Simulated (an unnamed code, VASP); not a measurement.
# ZnAg (Ag-Zn stack, (111) layers): VASP beside the unnamed code, part 2 of 2

One calculation is typed for both programs; each brings its own data sets. How far apart do they land? Of the first pair: The structure shown is the end of the unnamed-code relaxation below.

VASP 6.6.1 and the unnamed code.

So far. Step 4 (Comparison): The largest component of a force difference here is 8 meV/Å. Where the cell holds vacuum, a pressure given here is an average over it and none of the material.

## (5) the unnamed code: relaxation, PBEsol

Level of this step: the unnamed code beside VASP: Kohn-Sham DFT, plane waves, PBEsol (unnamed code).

The two programs are compared at the cell with which this relaxation starts, whose forces are those of its first step.

The structure compared here is the start of the unnamed-code relaxation; VASP solves that cell, so the two are compared at the walk's first step.

input.yaml

```yaml
crystal:
  lattice:
    - [2.77596, 0.0, 0.0]
    - [-1.38798, 2.40405, 0.0]
    - [0.0, 0.0, 13.26656]
  atoms:
    - { symbol: Ag, position: [0.0, 0.0, 0.4145762] }
    - { symbol: Zn, position: [0.33333333, 0.66666667, 0.5854238] }
  periodic: [true, true, false]
kpoints:
  mp_grid: { grid: [12, 12, 1] }
hamiltonian:
  xc: pbesol
  pseudopotentials: { kind: paw, paw: { folder: soft_1 }, xc_functional: pbe }
scf:
  occupations: { method: gaussian, width: 0.1 }
output:
  forces: true
  stress: true
  eigenvalues: true
  write_density: true
  write_potential: true
  elf: true
  volumetric_format: npy
relax:
  adjacent_minimum: "off"
  f_tol: 0.005
  max_steps: 80
  cell: { stress_2d_tol: 0.02 }
```

Started as:

```sh
$ dft run input.yaml --threads 4 --pin off --max-ram 20480MiB --backend cpu --events-out ev --progress --plain --runs-dir out
```

Some long numbers in the logs are rounded to 6 decimals here.

The program printed:

```text
[...]
° read free of the cell's end (the report's vacuum.weakly_bound_levels)
--- Relaxed structure (6 steps of the walk, 6 accepted, 1 SCFs on fresh bases) ---
[...]
cell:  # Å, volume = 178.8978 Å³
    - [2.700163, 0.0, 0]
    - [-1.350081, 2.338410, 0]
    - [0, 0, 28.333119872512]
  atoms:
    - { symbol: Ag, position: [-2.310523278035755e-17, 1.8503717008154222e-17, 0.191683] }
    - { symbol: Zn, position: [0.333333, 0.666667, 0.276552] }
[key lines of the parts left out:]
SCF converged after 11 iterations
Free energy (F): -10802.446966 eV
Fermi energy:    -4.509915 eV
P = ½ c Tr σ = 0.0111 N/m
```

The job ended after 24 s (4 threads of Arm Neoverse V1, shared host; peak memory 0.5 GiB).

## (6) VASP: single point, PBEsol, start cell, pair 2

The same cell, functional, mesh and smearing now go to VASP, with its own data sets.

INCAR

```
SYSTEM = ZnAg
PREC = Accurate
ENCUT = 400
EDIFF = 1E-06
NELM = 120
ISMEAR = 0
SIGMA = 0.1
LREAL = .FALSE.
ALGO = Normal
GGA = PS
NBANDS = 17
LASPH = .TRUE.
LORBIT = 11
LWAVE = .FALSE.
LCHARG = .FALSE.
ISIF = 2
LDIPOL = .TRUE.
IDIPOL = 3
DIPOL = 0.5 0.5 0.234
LVHAR = .TRUE.
GGA_COMPAT = .FALSE.
NELMDL = -8
KPAR = 2
```

POSCAR

```
ZnAg
1.0
    2.7759590000      0.0000000000      0.0000000000
   -1.3879790000      2.4040510000      0.0000000000
    0.0000000000      0.0000000000     28.3331200000
Ag Zn
1 1
Direct
    0.0000000000      0.0000000000      0.1941191087
    0.3333332826      0.6666668053      0.2741159463
```

KPOINTS

```
Automatic mesh
0
Gamma
12 12 1
0 0 0
```

The projector-augmented-wave data sets are Ag and Zn (PBE family, release 64).

Started as:

```sh
$ mpirun -np 2 vasp_std
```

The program printed:

```text
[banner, memory and clock lines left out]
running    2 mpi-ranks, on    1 nodes
[...]
[... a notice as in an earlier step ...]

 LDA part: xc-table for (Slater+PW92), standard interpolation
 POSCAR, INCAR and KPOINTS ok, starting setup
[...]
entering main loop
       N       E                     dE             d eps       ncg     rms          rms(c)
DAV:   1     0.112580445857E+03    0.11258E+03   -0.81132E+03   662   0.873E+02
DAV:   2    -0.368681383761E+00   -0.11295E+03   -0.11024E+03   796   0.222E+02
DAV:   3    -0.447907159113E+01   -0.41104E+01   -0.41008E+01   753   0.596E+01
DAV:   4    -0.450979342619E+01   -0.30722E-01   -0.30718E-01   838   0.476E+00
[...]
DAV:  21    -0.410292441087E+01   -0.29305E-05   -0.80811E-08   599   0.211E-03    0.209E-04
DAV:  22    -0.410292741780E+01   -0.30069E-05   -0.11820E-07   551   0.965E-04    0.132E-04
DAV:  23    -0.410292837334E+01   -0.95554E-06   -0.19156E-08   560   0.555E-04
   1 F= -.41029284E+01 E0= -.40963284E+01  d E =-.132000E-01
```

Hardware: 2 MPI ranks of Intel Xeon 6975P-C (Granite Rapids), shared host.

From OUTCAR (step 6):

```text
  Total       -0.9552677     -0.9552677      0.1266289     -0.0000002      0.0000000     -0.0000000
  in kB       -8.0943980     -8.0943979      1.0729819     -0.0000017      0.0000000     -0.0000000
  external PRESSURE =      -5.0386047 kB  Pullay stress =       0.0000000 kB

 POSITION                                       TOTAL-FORCE (eV/Angst)
 -----------------------------------------------------------------------------------
      0.00000      0.00000      5.50000        -0.000000      0.000000     -0.103153
      0.00000      1.60270      7.76656         0.000000     -0.000000      0.103153
 -----------------------------------------------------------------------------------
    total drift:                                0.000044     -0.000044      0.000171

  FREE ENERGIE OF THE ION-ELECTRON SYSTEM (eV)
  ---------------------------------------------------
  free  energy   TOTEN  =        -4.1029283733 eV

  energy  without entropy=       -4.0897283735  energy(sigma->0) =       -4.09632837

[... 1 part as in an earlier step ...]

[... 2 further parts left out ...]
[key lines of the parts left out:]
E-fermi :  -2.7166
```

The run ends at a pressure of -0.50 GPa, with forces up to 0.10 eV/Å.

## (7) Side by side

What differs besides the data sets and the points named for the pairs above, as far as they apply: the data sets hold 31 valence electrons in the unnamed code (on its PAW soft_1 files) and 23 in VASP. Total energies have different zeros and are not compared.

Forces (eV/Å; atoms numbered as in POSCAR):

```tsv
atom	unnamed code x, y, z	VASP x, y, z
Ag1	0.000, 0.000, -0.096	0.000, 0.000, -0.103
Zn2	0.000, 0.000, 0.096	0.000, 0.000, 0.103
```

The forces differ by 4.4 meV/Å r.m.s., which is 7.4 % of the r.m.s. force of 0.060 eV/Å (both taken over all components). Where the cell holds vacuum, a pressure given here is an average over it and none of the material.

## (8) the unnamed code: zone-centre phonons, PBEsol

Second derivatives magnify differences that forces hide, and they need a tight electronic threshold.

The cell is taken from a series of runs on this material, whose earlier steps may have relaxed, scaled, displaced or heated it; both programs get it as it stands.

input.yaml

```yaml
crystal:
  lattice:
    - [2.7002214964, 0.0, 0.0]
    - [-1.3501107482, 2.3384604117, 0.0]
    - [0.0, 0.0, 28.3331198725]
  atoms:
    - { symbol: Ag, position: [0.0, 0.0, 0.1916725709] }
    - { symbol: Zn, position: [0.3333333333, 0.6666666667, 0.2765624862] }
  periodic: [true, true, false]
kpoints:
  mp_grid: { grid: [6, 6, 1] }
hamiltonian:
  xc: pbesol
  pseudopotentials: { kind: paw, paw: { folder: soft_1 }, xc_functional: pbe }
scf:
  occupations: { method: methfessel_paxton, width: 0.2 }
output:
  eigenvalues: true
phonons:
  method: dfpt
  qmesh: [2, 2, 1]
  temperatures: { t_max: 1000, t_step: 50 }
  qpath:
    path:
      - [0.0, 0.0, 0.0]
      - [0.5, 0.0, 0.0]
      - [0.33333333, 0.33333333, 0.0]
      - [0.0, 0.0, 0.0]
    npoints: 10
```

Started as:

```sh
$ dft run input.yaml --threads 4 --pin off --max-ram 20480MiB --backend cpu --events-out ev --progress --plain --runs-dir out
```

The program printed:

```text
[...]
Crystal: 2 atoms, lattice volume = 178.906 Å³
Basis set: ecut = 420 eV, 3533 PW (Γ), exchange–correlation on 40×40×384 points (8 copies of the dense FFT grid, shifted against one another)
Bands: 20, of which v1, the nominal top of the filled ones, is band 16 counted from 1 (15 counted from 0)
Symmetry: 6 space group operations
k-points: 7 of 36 (time reversal used)
[...]
largest difference from the sums on the solved wave vectors: F 1.48e-1 eV, S 2.10e-4 and C_V 6.20e-5 eV/K
  zero-point energy: 0.040998 eV/cell   skipped modes (ω ≤ 0): 6, of them read as no rigid motion or as one in doubt: 3 (2.663e-2 modes/cell left out, lowest -5.14 cm⁻¹)   left out of the sums: 5.18e-3 of the cell's modes: C_V's classical limit lies that fraction below 3 k_B per atom; for a crystal, a wire or a layer, F and S can be off by more, and a phonons.interpolated_qmesh denser along its periods is the remedy for the sampling
[key lines of the parts left out:]
SCF converged after 14 iterations
Free energy (F): -10802.662643 eV
Fermi energy:    -4.753126 eV
```

The job ended after 19 s (4 threads of Arm Neoverse V1, shared host; peak memory 0.69 GiB).

## (9) VASP: zone-centre phonons, PBEsol

The same cell, functional, mesh and smearing now go to VASP, with its own data sets.

INCAR: that of step 6 with these lines changed.

```diff
@@ -2,7 +2,7 @@
 PREC = Accurate
-ENCUT = 400
-EDIFF = 1E-06
+ENCUT = 500
+EDIFF = 1E-08
 NELM = 120
-ISMEAR = 0
-SIGMA = 0.1
+ISMEAR = 1
+SIGMA = 0.2
 LREAL = .FALSE.
@@ -20,2 +20,3 @@
 LVHAR = .TRUE.
+IBRION = 8
 GGA_COMPAT = .FALSE.
```

POSCAR

```
ZnAg
1.0
    2.7002214964      0.0000000000      0.0000000000
   -1.3501107482      2.3384604117      0.0000000000
    0.0000000000      0.0000000000     28.3331198725
Ag Zn
1 1
Direct
    0.0000000000      0.0000000000      0.1916725709
    0.3333333333      0.6666666667      0.2765624862
```

KPOINTS

```
Automatic mesh
0
Gamma
6 6 1
0 0 0
```

Started as:

```sh
$ mpirun -np 2 vasp_std
```

The program printed:

```text
[... set-up lines as in an earlier step ...]
 entering main loop
       N       E                     dE             d eps       ncg     rms          rms(c)
DAV:   1     0.121892007182E+03    0.12189E+03   -0.89522E+03   238   0.104E+03
DAV:   2    -0.167580913720E+00   -0.12206E+03   -0.12036E+03   287   0.234E+02
DAV:   3    -0.472773576727E+01   -0.45602E+01   -0.45525E+01   288   0.623E+01
DAV:   4    -0.476275586444E+01   -0.35020E-01   -0.35015E-01   269   0.524E+00
[...]
DAV:  25    -0.435364586170E+01   -0.27611E-06   -0.58945E-09   206   0.397E-04    0.238E-05
DAV:  26    -0.435364598450E+01   -0.12280E-06   -0.29473E-09   195   0.161E-04    0.856E-06
DAV:  27    -0.435364599390E+01   -0.94028E-08   -0.46759E-11   206   0.420E-05
   1 F= -.43536460E+01 E0= -.43542055E+01  d E =0.167862E-02
 Linear response reoptimize wavefunctions to high precision
DAV:   1    -0.435364600105E+01   -0.71514E-08   -0.14498E-11   186   0.303E-05
DAV:   2    -0.435364600091E+01    0.14188E-09    0.37885E-11   199   0.943E-06
[...]
RMM:  10    -0.200241288608E+00   -0.26049E-07   -0.57971E-11  1226   0.149E-05    0.180E-06
RMM:  11    -0.200241299636E+00   -0.11028E-07   -0.23249E-11  1117   0.672E-06    0.984E-07
RMM:  12    -0.200241302093E+00   -0.24565E-08   -0.43489E-12   996   0.386E-06    0.189E-07
 first order change of Fermi-energy   0.23939E-04
 force on displaced ion       2 direction 1 :  -0.238   0.000   0.000
 Linear response progress:
  Degree of freedom:   4/  4
       N       E                     dE             d eps       ncg     rms          rms(c)
RMM:   1    -0.238061289260E+00   -0.23806E+00    0.12315E+00   486   0.420E+00
RMM:   2    -0.270262722774E+00   -0.32201E-01   -0.29631E-02   372   0.122E+00    0.505E-01
RMM:   3    -0.230247225103E+00    0.40015E-01   -0.73871E-02   408   0.145E+00    0.456E-01
RMM:   4    -0.222795744222E+00    0.74515E-02   -0.73428E-03   345   0.736E-01    0.950E-02
[...]
RMM:  21    -0.223303321337E+00   -0.35278E-07    0.50128E-10   419   0.789E-06    0.168E-06
RMM:  22    -0.223303367286E+00   -0.45949E-07    0.34971E-10   429   0.939E-06    0.719E-07
RMM:  23    -0.223303368751E+00   -0.14644E-08    0.58947E-10   342   0.333E-06    0.353E-07
 first order change of Fermi-energy  -0.30964E+00
 force on displaced ion       2 direction 3 :   0.000  -0.000   8.822
 Linear response finished
```

Parts of OUTCAR (step 9):

```text
  Total       -0.2055009     -0.2055009      0.0591375      0.0000000      0.0000000     -0.0000000
  in kB       -1.8403499     -1.8403499      0.5296019      0.0000000      0.0000000     -0.0000000
  external PRESSURE =      -1.0503660 kB  Pullay stress =       0.0000000 kB

 POSITION                                       TOTAL-FORCE (eV/Angst)
 -----------------------------------------------------------------------------------
      0.00000      0.00000      5.43068         0.000000     -0.000000     -0.027373
     -0.00000      1.55897      7.83588        -0.000000      0.000000      0.027373
 -----------------------------------------------------------------------------------
    total drift:                                0.000001     -0.000000     -0.000990

[... 2 further parts left out ...]
```

Energies printed during the response cycles are not total energies of the cell.

## (10) Differences

What differs besides the data sets and the points named for the pairs above, as far as they apply: VASP's run holds the zone centre alone; the data sets hold 31 valence electrons in the unnamed code (on its PAW soft_1 files) and 23 in VASP; the cutoff is 420 eV in the unnamed code and 500 eV in VASP. Total energies have different zeros and are not compared.

Both answers:

```tsv
quantity	unnamed code	VASP	difference
frequency 1 of the sorted lists (cm⁻¹)	0.0	-192.4	+192.4
```

That frequency is where the two lists differ most. Here are all the zone-centre modes by rising frequency (cm⁻¹; imaginary ones negative). Three are rigid translations and should lie at zero:

```tsv
program	modes
unnamed code	0.0, 0.0, 0.0, 44.5, 44.5, 112.0
VASP	-192.4, -2.2, -2.2, 41.7, 41.7, 172.4
```

Not compared: the zone-centre modes one by one (VASP has an acoustic mode far from zero). Where the cell holds vacuum, a pressure given here is an average over it and none of the material.

## (11) Outcome

```json
{
  "r.m.s. force difference (single point, PBEsol, relaxed cell, pair 1)": "4.5 meV/Å",
  "r.m.s. force difference (single point, PBEsol, start cell, pair 2)": "4.4 meV/Å",
  "difference in frequency 1 of the sorted lists (zone-centre phonons, PBEsol)": "192 cm⁻¹"
}
```

**Reading.** The r.m.s. force difference is 4.5 meV/Å (single point, PBEsol, relaxed cell, pair 1), within the 12 meV/Å picked in this series as the mark of a large difference. The data sets hold unlike numbers of valence electrons (31 in the unnamed code and 23 in VASP), so part of the differences may come from the potentials. What causes the difference of the zone-centre phonons, PBEsol pair stays open here. 1 further pair of this series is not shown here. Such differences can come from data sets, numerical settings and the points named under the comparisons, not from the functional's error against experiment.

## Rerun: the dipole correction in a response run

The input of VASP's phonon run in step 9 combines linear response (IBRION = 8) with the dipole correction (LDIPOL). VASP doesn't warn of that, but in this version the combination can spoil the modes that move atoms along the normal. The modes show it: a free slab can be moved in any direction at no cost, so three of them must be zero, yet only two lie within 10 cm⁻¹ of zero.

The rerun leaves the dipole correction out. Changes to INCAR:

```diff
-LDIPOL = .TRUE.
-IDIPOL = 3
-DIPOL = 0.5 0.5 0.234
-LVHAR = .TRUE.
```

Before and after:

| run | LDIPOL |
| --- | --- |
| first run | on |
| rerun | off |
| finite displacements | on |

The modes in cm⁻¹, with imaginary ones negative and each column sorted, so that a row need not be the same vibration throughout:

| no. | first run | rerun | finite displacements | unnamed code, unchanged |
| --- | --- | --- | --- | --- |
| 1 | -192.4 | -2.2 | -1.4 | 0.0 |
| 2 | -2.2 | -2.2 | -1.4 | 0.0 |
| 3 | -2.2 | -0.2 | -0.1 | 0.0 |
| 4 | 41.7 | 41.7 | 42.0 | 44.5 |
| 5 | 41.7 | 41.7 | 42.0 | 44.5 |
| 6 | 172.4 | 111.6 | 111.3 | 112.0 |

Finite displacements (IBRION = 6) are an independent check, and do work with the dipole correction. Row by row, the rerun and that check differ by at most 0.9 cm⁻¹. Differences are taken before rounding. The first run was on 2 MPI ranks of Intel Xeon 6975P-C (Granite Rapids), shared host. The new runs used another build of VASP 6.6.1, on 2 MPI ranks of AMD EPYC (Zen 4) in a virtual machine, shared host.

Row by row, the first run and the rerun differ most at no. 1 (-192.4 against -2.2 cm⁻¹) and no. 6 (172.4 against 111.6 cm⁻¹). Row by row, the rerun and the unnamed code differ by at most 2.8 cm⁻¹. The new values replace the first ones. Whatever else rests on the first run is still printed as it gave it, and may be off too.

[Lines on the potential files, build, host, timing and source positions are cut from VASP's logs without a mark.]

[Logs are printed without paths, hosts, clocks, repeated set-up lines and the standing remarks that a program may print on its own settings, such as how far it seeks lower states.]

[Hosts, paths, dates, database ids (printed as entryN), source tags and the programs' standing remarks are cut or masked in the printed files.]

[VASP runs that did not converge can be left out without a line of their own.]
